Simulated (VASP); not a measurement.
B:

```xyz
7
Lattice="2.3969 0.0000 0.0000 -1.1984 2.0757 0.0000 0.0000 0.0000 9.2569" Properties=species:S:1:pos:R:3 pbc="T T T"
B     0.0000    1.3838    7.2285
B     1.1984    0.6919    8.5552
B     0.0000    1.3838    0.7017
B     1.1984    0.6919    2.0284
B     0.0000    1.3838    3.3366
B     0.0000    0.0000    4.6285
B     1.1984    0.6919    5.9203
```

- Program: VASP 6.6.1
- Task: relaxation of cell and atoms
- Functional: PBE
- Potentials or basis: VASP PAW PBE potentials, release 64 (B)
- Cutoff: 600 eV
- k mesh: 12 × 12 × 2
- Occupations: gaussian, width 0.1 eV
- Spin: no spin polarisation

At the start: pressure 0.1 GPa; volume 6.58 Å³/atom.

Question: How do energy, volume and symmetry change on relaxing?

Answer: Over 12 steps the energy falls by 10.8 meV/atom and the volume is 6.48 Å³/atom (-1.5 %); space group P-3m1 (No. 164, to 0.05 Å).

Step by step:
```
step  energy change (eV)  largest force (eV/Å)  pressure (GPa)  volume (Å³)
   1              0.0000                0.1660            0.06        46.06
   2             -0.0231                0.1054           -0.59        46.07
   3             -0.0522                0.3135           -2.87        46.08
   4             -0.0543                0.2121           -2.16        46.08
   5             -0.0550                0.2438           -2.35        46.08
   6             -0.0657                0.2792           -1.00        45.56
   7             -0.0658                0.2804           -0.83        45.50
   8             -0.0723                0.1600            0.35        45.28
   9             -0.0731                0.0958            0.97        45.17
  10             -0.0749                0.0614           -0.02        45.35
  11             -0.0751                0.0621           -0.36        45.41
  12             -0.0756                0.0265           -0.19        45.35
```

Final structure:
```xyz
7
Lattice="2.3386 0.0000 0.0000 -1.1693 2.0253 0.0000 0.0000 0.0000 9.5755" Properties=species:S:1:pos:R:3 pbc="T T T"
B     0.0000    1.3502    7.4661
B     1.1693    0.6751    8.8561
B     0.0000    1.3502    0.7194
B     1.1693    0.6751    2.1094
B     0.0000    1.3502    3.4712
B     0.0000    0.0000    4.7878
B     1.1693    0.6751    6.1043
```

The PBE cell relaxation behind this (7 atoms in its input) needed 5.2 min on one MPI rank of Intel Xeon 6975P-C. Launch command: `mpirun -np 1 vasp_std > vasp.out`. The host was shared with other jobs, which can slow a run.

A closer look at the VASP input:

The output of the VASP run above holds a warning:

```
Your highest band is occupied at some k-points! Unless you are
performing a calculation for an insulator or semiconductor, without
unoccupied bands, you have included TOO FEW BANDS!! Please increase
the parameter NBANDS in file INCAR to ensure that the highest band
is unoccupied at all k-points. It is always recommended to include
a few unoccupied bands to accelerate the convergence of
molecular-dynamics runs (even for insulators or semiconductors),
since the presence of unoccupied bands improves wavefunction
prediction and helps to suppress 'band-crossings'.
```

With 14 bands the highest one wasn't always empty. A run without an empty band can't tell whether further states should be occupied, and if they should, its results are off.

So the calculation was run again with this line in the INCAR, and nothing else changed:

```
NBANDS = 20
```

The warning no longer appears.

|  | first run | second run |
| --- | --- | --- |
| relaxed volume per atom (Å³) | 6.48 | 6.49 |
| relaxed length of the first cell vector (Å) | 2.339 | 2.341 |
| relaxed length of the third cell vector (Å) | 9.576 | 9.573 |

Here the values hardly move, which could only be known by checking.

Both runs used VASP 6.6.1, the later one in a build with local bug fixes. The second took 108 s on one core of an Intel Xeon 6975P-C, on a shared host.
